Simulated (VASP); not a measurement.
A run of VASP 6.6.1 is set up as follows.

INCAR

```
SYSTEM = Ru
  PREC = Accurate
  ENCUT = 230
  EDIFF = 1E-7
  ISMEAR = 1
  SIGMA = 0.1
  LREAL = .False.
  LASPH = .True.
  NELM = 100
  ALGO = Normal
  ISIF = 2
  LWAVE = .False.
  LCHARG = .True.
  GGA = PE
  LVHAR = .True.
```

The input KPOINTS:

```
regular mesh
0
Gamma
  18 18 10
  0 0 0
```

File POSCAR:

```
Ru                                      
1.0
    2.6692746352     -0.0000000000     -0.0000000000
   -1.3346373176      2.3116596475     -0.0000000000
   -0.0000000000     -0.0000000000      4.2245130460
  Ru            
     2
Direct
     0.3333333300000021    0.6666666699999979    0.2500000000000000
     0.6666666699999979    0.3333333300000021    0.7500000000000000
```

Potentials or basis: VASP PAW PBE potentials, recommended.

Launch:

```console
$ cat potpaw_PBE.64/Ru_pv/POTCAR > POTCAR
$ mpirun -np 1 vasp_std > vasp.out
```

Problem. Estimate the band gap on the k mesh.

Solution. None (metal or under the smearing width).

Problem. Predict the pressure.

Solution. -4.1 GPa.

Stress tensor (GPa, compression positive):
```
-4.24  0.00  0.00
 0.00 -4.24  0.00
 0.00  0.00 -3.83
```

Timing: the VASP run behind this (2 atoms in its input) took 18 s (wall time) on one MPI rank of Intel Xeon Platinum 8488C (Sapphire Rapids). The host was shared with other jobs.

Checking the settings:

There is a fault in the input of the VASP run above. ENCUT = 230 eV lies below the default cutoff (ENMAX) of the Ru_pv potential. An incomplete basis shows most in the stress, where it acts as a false pressure (Pulay stress), and so also in a relaxed cell. The usual choice for stresses is about 1.3 times the largest ENMAX.

So the calculation was run again with this line in the INCAR, and nothing else changed:

```
ENCUT = 320
```

|  | first run | second run |
| --- | --- | --- |
| pressure (GPa) | -4.10 | 17.86 |

With the change the pressure rises by 21.96 GPa. As far as this setting goes, the second run's values are the better ones. The other settings and the input cell are as before, and weren't tested.

Both runs used VASP 6.6.1, the later one in a build with local bug fixes that don't change this comparison. The second took 26 s on one core of an Intel Xeon Platinum 8259CL, on a shared host.
